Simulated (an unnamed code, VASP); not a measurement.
**Cross-check of Ca2H3Br between VASP and the unnamed code**

One calculation is typed for both programs; each brings its own data sets. How far apart do they land? The cell is taken from a series of runs on this material, whose earlier steps may have relaxed, scaled, displaced or heated it; both programs get it as it stands.

Main program and level: unnamed code; plane waves, with VASP 6.6.1 beside it; G0W0 gap at LDA.

## Step 1: The starting structure

The structure is trigonal, space group P-3m1 (No. 164). The conventional cell has a = 3.903 Å, b = 3.903 Å, c = 6.854 Å, α = 90.00°, β = 90.00°, γ = 120.00°. Nearest to Ca lie 7 H at 2.27 to 2.59 Å and 3 Br at 3.12 Å. H has 4 Ca at 2.27 to 2.30 Å nearest. H has 6 H at 2.48 Å and 6 Ca at 2.59 Å nearest. Br has 6 Ca at 3.12 Å nearest. Farther neighbours and most contacts between anions are not listed.

## Step 2: unnamed code: G0W0 gap, LDA

The unnamed code runs on its default PAW (the set named soft_2) files.

Quasiparticle shifts depend on high empty states and on the cores, so they are the hardest test of two PAW sets.

Contents of input.yaml:

```yaml
crystal:
  lattice:
    - [3.9029399857, 0.0, 0.0]
    - [-1.9514699929, 3.3800451771, 0.0]
    - [0.0, 0.0, 6.85353359]
  atoms:
    - { symbol: Ca, position: [0.6666666667, 0.3333333333, 0.18575608] }
    - { symbol: Ca, position: [0.3333333333, 0.6666666667, 0.81424392] }
    - { symbol: H, position: [0.6666666667, 0.3333333333, 0.85047583] }
    - { symbol: H, position: [0.3333333333, 0.6666666667, 0.14952417] }
    - { symbol: H, position: [0.0, 0.0, 0.0] }
    - { symbol: Br, position: [0.0, 0.0, 0.5] }
kpoints:
  mp_grid: { grid: [3, 3, 2] }
hamiltonian:
  xc: lda
scf:
  occupations: { method: fixed }
gw:
  n_empty_bands: 59
  ecut_chi: 114.29
  qp_bands: [v2, c2]
  qp_kpoints: [[0.0, 0.0, 0.5], [0.3333333333333, 0.0, 0.5], [0.0, 0.0, 0.0]]
  screening: { model: contour_deformation }
```

Started as:

```
$ dft run input.yaml --threads 4 --pin off --max-ram 7372MiB --backend cpu --events-out ev --progress --plain --runs-dir out
```

Some long numbers in the logs are rounded to 6 decimals here.

Output:

```text
Engine: dft, aarch64-unknown-linux-gnu
Pseudopotentials: kind: paw
Pseudopotential: Ca, paw, valence charge 10, recommended cutoff 420 eV (normal), Ca.paw
Pseudopotential: H, paw, valence charge 1, recommended cutoff 420 eV (normal), H.paw
Pseudopotential: Br, paw, valence charge 7, recommended cutoff 420 eV (normal), Br.paw
Functional definition: SPW92
  exchange = slater_x
  correlation = pw_c
Crystal: 6 atoms, lattice volume = 90.413 Å³
Basis set: ecut = 420 eV, 1799 PW (Γ)
Bands: 21, of which v1, the nominal top of the filled ones, is band 15 counted from 1 (14 counted from 0)
Symmetry: 12 space group operations
Space group: P-3m1 (ITA 164), of the structure as read, at distance tolerance 4.5e-5 Å
k-points: 6 of 18
Non-local potential: Ca, projectors of the file, l = 0: 3, l = 1: 2, l = 2: 2
Non-local potential: H, projectors of the file, l = 0: 2, l = 1: 1
Non-local potential: Br, projectors of the file, l = 0: 2, l = 1: 2, l = 2: 2
PAW form: soft (Blöchl's): semilocal exchange-correlation on the pseudo side does not see the compensation charge
PAW frozen core: Ca, regenerated for the run's functional, and the local potential with it (the file was generated under x = pbe(κ = 0.804, μ = 0.219515), c = pbe(β = 0.066725))
PAW frozen core: Br, regenerated for the run's functional, and the local potential with it (the file was generated under x = pbe(κ = 0.804, μ = 0.219515), c = pbe(β = 0.066725))
PAW one-centre angular grid: Ca, 110 points (default); XC on 64 Gauss nodes
PAW one-centre angular grid: H, 110 points (default); XC on 64 Gauss nodes
PAW one-centre angular grid: Br, 110 points (default); XC on 64 Gauss nodes
Initial density: superposition of atomic densities (neutral atoms: chi_scale 0, normalization atom), corrected by the library's trained network
Initial wavefunctions: pseudopotential atomic-orbital guess
Functional: x = slater, c = lda
SCF iter   1: F=—  HF=-6291.989407 eV  |F-HF|=—  |Δ(HF+E_count)|=         —  Δρ=9.41e-3  dr2=6.71e-2  ethr=1.77e-3  ⟨swp⟩=4.7  Hψ=547  notcnv=0  defer=18
preconditioner: auto → Resta (q_TF=auto, 2.270 Å⁻¹)  ε∞=4.6  [insulator: Δε(μ)=1.156 eV  Ē_g=7.091 eV  n_scr=22 (ndim 8)  ℏωp=13.5 eV  f_vac=0.000  ε∞_Penn≈4.6]
SCF iter   2: F=—  HF=-6291.972341 eV  |F-HF|=—  |Δ(HF+E_count)|=   1.71e-2  Δρ=4.54e-3  dr2=1.61e-2  ethr=2.24e-4  ⟨swp⟩=1.7  Hψ=182  notcnv=0  defer=22
SCF iter   3: F=—  HF=-6291.967328 eV  |F-HF|=—  |Δ(HF+E_count)|=   5.01e-3  Δρ=4.93e-4  dr2=2.28e-4  ethr=5.36e-5  ⟨swp⟩=2.0  Hψ=161  notcnv=0  defer=23
SCF iter   4: F=—  HF=-6291.967316 eV  |F-HF|=—  |Δ(HF+E_count)|=   1.26e-5  Δρ=1.62e-4  dr2=3.62e-5  ethr=7.60e-7  ⟨swp⟩=2.5  Hψ=179  notcnv=0  defer=23
SCF iter   5: F=—  HF=-6291.967311 eV  |F-HF|=—  |Δ(HF+E_count)|=   4.87e-6  Δρ=3.17e-5  dr2=1.49e-6  ethr=1.21e-7  ⟨swp⟩=2.2  Hψ=161  notcnv=0  defer=14
SCF iter   6: F=—  HF=-6291.967310 eV  |F-HF|=—  |Δ(HF+E_count)|=   3.63e-7  Δρ=8.65e-6  dr2=1.21e-7  ethr=4.97e-9  ⟨swp⟩=2.7  Hψ=193  notcnv=0  defer=14
SCF iter   7: F=-6291.967310 eV  HF=-6291.967310 eV  |F-HF|=1.14e-9  |Δ(HF+E_count)|=   2.50e-8  Δρ=1.45e-6  dr2=2.74e-9  ethr=3.33e-10  ⟨swp⟩=10.2  Hψ=654  notcnv=0
SCF 1 converged in 7 iterations: F = -6291.967310 eV  dr2 = 2.74e-9
  greatest PAW one-centre occupation: 0.996 electrons in one spin orbital (limit 2), on the Ca atom at site 1 (counted from 0), in its partial waves of l = 0
NSCF: frozen V_eff on 6 k-points
G₀W₀ screening: q 1/6
[... further progress lines ...]
NSCF: frozen V_eff on 1 k-points
NSCF: frozen V_eff on 1 k-points
SCF converged after 7 iterations
Free energy (F): -6291.967310 eV
Harris-Foulkes:  -6291.967310 eV  (|F-HF|=1.14e-9)
Internal energy: -6291.967310 eV  (E = F + TS)
E sigma→0 (E₀):  -6291.967310 eV
Fermi energy:    7.233605 eV
--- Per-component energies (eV) ---
  E_band       = -302.825734
  E_kinetic    = 729.852595
  E_local      = -1695.025299  (includes V_loc(G=0)·N_el)
  E_nonlocal   = 209.204499
  E_hartree    = 540.225462
  E_xc         = -560.003505
  E_vxc        = -481.838076  (∫ρ·V_xc dr)
  E_paw        = -3794.275763  (= ΣΔE_a)
  E_vpaw       = -145.468069  (= ΣTr[D̂ρ^β])
  E_aug_tail   = -0.003411  (compensation charges beyond the density's cutoff)
  E_ewald      = -1722.714731
  E_core_change = 0.772843  (= ΣΔE_core)
  E_smearing   = -0.000000  (= −TS)
  E_closure    = -0.000000  (closes the sum)
  Σ components = -6291.967310   (vs F -6291.967310, Δ=0.00e0)
--- Band table (eV; the first three rows and the last of 6) ---
  k-point 0: bands = [... 11 lower, 3.2911, 3.2911, 4.1130, 6.9577, 9.1567, 9.1567, 9.2364, 9.2669, ... 2 higher]
  k-point 1: bands = [... 11 lower, 2.9393, 3.2798, 3.2798, 7.2336, 8.7311, 8.9732, 8.9732, 9.7161, ... 2 higher]
  k-point 2: bands = [... 11 lower, 2.3104, 2.8955, 3.6048, 4.6685, 9.3721, 9.4851, 9.6499, 10.0059, ... 2 higher]
  k-point 5: bands = [... 11 lower, 1.8688, 3.3643, 3.3643, 3.7160, 9.4180, 9.4180, 9.4306, 10.7878, ... 2 higher]
--- G₀W₀: contour deformation, 6 samples at zero and on the imaginary axis and 1 off it, 18 q-points, 59 empty bands' worth ---
  eigenvalues of the whole cell's RPA ε∞ on this k-mesh (on a slab, of 1 + 4πα/V) = 5.1531, 9.1655, 9.1655; static W/v taken at q = 0 is 0.121044
  bands read: the sum over 74 bands ends inside a degenerate multiplet in 1 slot, whose members it reads at an even weight; the widest, k=0: bands 74 to 75 (counted from 1) at 1/2 each
  `?` marks the rows in doubt; gw_qp.tsv's column doubts and the gw_qp event give each row's grounds
    ik  band        ε_KS         Σx   Σc(E_QP)       V_xc       Z   E_QP_lin       E_QP  E_QP is
     0    14      4.1130   -16.4779     2.7546   -13.3715  0.7289     3.7566     3.7613  root
     0    15      6.9577   -13.4426     1.8829   -11.2155  0.7371     6.6094     6.6135  root
     0    16      9.1567    -7.2307    -4.9897   -14.1038  0.7413    11.1676    11.0401  root ?
     0    17      9.1567    -7.2307    -4.9897   -14.1038  0.7413    11.1676    11.0401  root ?
     1    14      3.2798   -19.7791     3.1045   -16.2975  0.7375     2.8967     2.9027  root
     1    15      7.2336   -14.0269     2.0959   -11.5095  0.7358     6.8058     6.8121  root
     1    16      8.7311    -6.1539    -4.1430   -11.4272  0.7667     9.9408     9.8613  root
     1    17      8.9732    -6.9998    -4.6849   -13.4089  0.7473    10.8146    10.6974  root ?
     3    14      3.5977   -15.6133     3.0422   -12.0765  0.7109     3.0989     3.1030  root
     3    15      4.5726   -13.9791     2.4080   -11.2940  0.7184     4.2926     4.2956  root
     3    16      8.5978    -6.4365    -4.4505   -12.1767  0.7567    10.0155     9.8876  root ?
     3    17      8.9762    -6.3048    -4.5840   -12.2845  0.7539    10.5677    10.3718  root ?
```

Wall time 2 s (4 threads of Arm Neoverse V2, shared host); peak memory 0.34 GiB.

## Step 3: VASP: G0W0 gap, LDA

The same cell, functional (in two slightly different forms) and mesh now go to VASP, with its own data sets.

Lines of VASP's logs that name or quote its potential files are left out.

The run reads the wave functions of an earlier VASP run, which isn't shown here.

Contents of INCAR:

```
SYSTEM = Ca2H3Br
PREC = Accurate
ENCUT = 320
ISMEAR = 0
SIGMA = 0.01
LREAL = .FALSE.
GGA = CA
NBANDS = 74
ALGO = EVGW0
NELMGW = 1
ENCUTGW = 114.29
NOMEGA = 64
PRECFOCK = Fast
NBANDSGW = 23
LWAVE = .FALSE.
LCHARG = .FALSE.
```

Contents of POSCAR:

```
Ca2H3Br
1.0
    3.9029399857      0.0000000000      0.0000000000
   -1.9514699929      3.3800451771      0.0000000000
    0.0000000000      0.0000000000      6.8535335900
Ca H Br
2 3 1
Direct
    0.6666666667      0.3333333333      0.1857560800
    0.3333333333      0.6666666667      0.8142439200
    0.6666666667      0.3333333333      0.8504758300
    0.3333333333      0.6666666667      0.1495241700
    0.0000000000      0.0000000000      0.0000000000
    0.0000000000      0.0000000000      0.5000000000
```

Contents of KPOINTS:

```
Automatic mesh
0
Gamma
3 3 2
0 0 0
```

PAW data sets: Ca_sv_GW, H_GW and Br_GW (LDA family, release 64).

Started as:

```
$ export OMP_NUM_THREADS=3
$ mpirun -np 1 vasp_std
```

Output:

```text
[banner, memory and clock lines left out]
running    1 mpi-ranks, on    1 nodes
 distrk:  each k-point on    1 cores,    1 groups
 distr:  one band on    1 cores,    1 groups
 Offloading initialized ...    1 GPUs detected
 POSCAR found type information on POSCAR CaH Br
 POSCAR found :  3 types and       6 ions
|                                                                             |
|           W    W    AA    RRRRR   N    N  II  N    N   GGGG   !!!           |
|           W    W   A  A   R    R  NN   N  II  NN   N  G    G  !!!           |
|           W    W  A    A  R    R  N N  N  II  N N  N  G       !!!           |
|           W WW W  AAAAAA  RRRRR   N  N N  II  N  N N  G  GGG   !            |
|           WW  WW  A    A  R   R   N   NN  II  N   NN  G    G                |
|           W    W  A    A  R    R  N    N  II  N    N   GGGG   !!!           |
|                                                                             |
|     The default for ENCUTGWSOFT is different in this version of VASP.       |
|     please manually set ENCUTGWSOFT =114.29 in the INCAR file.              |
|                                                                             |

 LDA part: xc-table for (Slater(with rela. corr.)+CA(PZ))
 , standard interpolation
 found WAVECAR, reading the header
 POSCAR, INCAR and KPOINTS ok, starting setup
 FFT: planning ... GRIDC
 FFT: planning ... GRID_SOFT
 FFT: planning ... GRID
 reading WAVECAR
 the WAVECAR file was read successfully
 initial charge from wavefunction

 The Fermi energy was updated, please check that it is located mid-gap
 values below the HOMO (VB) or above the LUMO (CB) will cause erroneous energies
 E-fermi :   5.8448

 calculate exact exchange contribution
 the WAVEDER file was read successfully
energies w=
    0.000    0.000    0.557    0.000    1.113    0.000    1.667    0.000
    2.216    0.000    2.762    0.000    3.301    0.000    3.834    0.000
    4.360    0.000    4.879    0.000    5.391    0.000    5.895    0.000
    6.393    0.000    6.884    0.000    7.369    0.000    7.848    0.000
    8.322    0.000    8.792    0.000    9.258    0.000    9.722    0.000
   10.185    0.000   10.647    0.000   11.110    0.000   11.574    0.000
   12.041    0.000   12.512    0.000   12.989    0.000   13.472    0.000
   13.964    0.000   14.466    0.000   14.979    0.000   15.507    0.000
   16.051    0.000   16.613    0.000   17.197    0.000   17.804    0.000
   18.440    0.000   19.107    0.000   19.810    0.000   20.555    0.000
   21.347    0.000   22.193    0.000   23.103    0.000   24.084    0.000
   25.151    0.000   26.316    0.000   27.597    0.000   29.016    0.000
   30.599    0.000   32.379    0.000   34.401    0.000   36.718    0.000
   39.405    0.000   42.561    0.000   46.322    0.000   50.883    0.000
   56.527    0.000   63.692    0.000   73.080    0.000   85.899    0.000
  104.424    0.000  133.490    0.000  185.544    0.000  305.281    0.000
 responsefunction array rank=     264
 LDA part: xc-table for (Slater(with rela. corr.)+CA(PZ))
 , standard interpolation

 allocating  64 responsefunctions rank=   264
 shmem allocating  64 responsefunctions rank=   264
 response function shared by NCSHMEM nodes    1
 Doing            64  frequencies on each core in blocks of            64
NQ=   1    0.0000    0.0000    0.0000,
|.........|.........|.........|.........|.........|.........|.........|.........
 performed         52000 updates of chi_q(r,r)
 total number of BLAS operations         25.11 Gflops
NQ=   2    0.3333    0.0000    0.0000,
|.........|.........|.........|.........|.........|.........|.........|.........
 performed        145000 updates of chi_q(r,r)
 total number of BLAS operations         70.93 Gflops
NQ=   3    0.3333    0.3333    0.0000,
|.........|.........|.........|.........|.........|.........|.........|.........
 performed        210000 updates of chi_q(r,r)
 total number of BLAS operations        106.02 Gflops
NQ=   4    0.0000    0.0000    0.5000,
|.........|.........|.........|.........|.........|.........|.........|.........
 performed        262000 updates of chi_q(r,r)
 total number of BLAS operations        135.18 Gflops
NQ=   5    0.3333    0.0000    0.5000,
|.........|.........|.........|.........|.........|.........|.........|.........
 performed        355000 updates of chi_q(r,r)
 total number of BLAS operations        183.24 Gflops
NQ=   6    0.3333    0.3333    0.5000,
|.........|.........|.........|.........|.........|.........|.........|.........
 performed        420000 updates of chi_q(r,r)
 total number of BLAS operations        213.61 Gflops
 resolving degeneracies of screened two electron integrals

 calculate QP shifts <psi_nk| G(iteration)W_0 |psi_nk>: iteration 1
 entering main loop
```

## Correction: the frequency grid was too coarse

One setting of VASP's run of step 3 needs a second look, although the log doesn't warn of it: the frequency grid. With NOMEGA = 64 and the range left to VASP, the grid reaches 305 eV, and near 10 eV its points lie 0.46 eV apart. A coarse grid also brings a wide broadening, because the default CSHIFT goes as OMEGAMAX/NOMEGA, and that shifts the quasiparticle levels.

The rerun takes more frequencies, sets the end of the grid's dense part (OMEGAMAX), and fixes CSHIFT so that grid and broadening can be tested one at a time. After a fresh ground state and empty bands, the GW step runs with these changes:

```diff
-NOMEGA = 64
+NOMEGA = 384
+KPAR = 4
+MAXMEM = 1400
+OMEGAMAX = 30
+CSHIFT = 0.2
```

MAXMEM only caps each rank's memory and KPAR shares the k points among the ranks. Started by `mpirun -np 8 vasp_std`, it gives these band edges in OUTCAR:

```text
 k-point   4 :       0.0000    0.0000    0.5000
  band No.  KS-energies  QP-energies   sigma(KS)   V_xc(KS)     V^pw_x(r,r')   Z            occupation Imag(sigma)
    ...
     15       5.1816       4.7636     -11.9320     -11.3684     -13.8526       0.7416       2.0000       0.0430
     16       6.6455       7.8346      -8.4487     -10.0047      -4.7582       0.7642       0.0000      -0.0537
```

All runs of the test:

| run | NOMEGA | OMEGAMAX (eV) | CSHIFT (eV) | spacing near 10 eV (eV) | gap (eV) |
| --- | --- | --- | --- | --- | --- |
| first run | 64 | default | default | 0.46 | 3.195 |
| the same again | 64 | default | default | 0.46 | 3.195 |
| test | 192 | 30 | 0.4 | 0.30 | 3.113 |
| test | 192 | 30 | 0.2 | 0.30 | 3.060 |
| rerun | 384 | 30 | 0.2 | 0.15 | 3.071 |
| test | 384 | 30 | 0.1 | 0.15 | 3.052 |

Doubling the grid from 192 to 384 points moves the gap by 11 meV. Halving the broadening from 0.4 to 0.2 eV moves it by 52 meV, and halving it again by 19 meV. That leaves about 0.05 eV of doubt from the frequency integration. Differences are taken before rounding. The first run was on 1 × NVIDIA H100 80GB HBM3 (shared with other runs) with 1 MPI rank × 3 threads of AMD EPYC 7R13 (Zen 3), shared host. The new runs used another build of VASP 6.6.1, on 8 MPI ranks of AMD EPYC (Zen 4) in a virtual machine, shared host.

The quasiparticle gap on this mesh is 3.07 eV, not 3.19 eV: the first grid put it 0.12 eV (4 %) too high. Any other number that rests on VASP's first quasiparticle levels is still that of the coarse grid. Convergence in the bands, the response cutoff and the k mesh is a separate matter, which this test doesn't settle.

(Continued in part 2 of 2.)

[Lines on the potential files, build, host, timing and source positions are cut from VASP's logs without a mark.]

[Logs are printed without paths, hosts, clocks, repeated set-up lines and the standing remarks that a program may print on its own settings, such as how far it seeks lower states.]

[Hosts, paths, dates, database ids (printed as entryN), source tags and the programs' standing remarks are cut or masked in the printed files.]
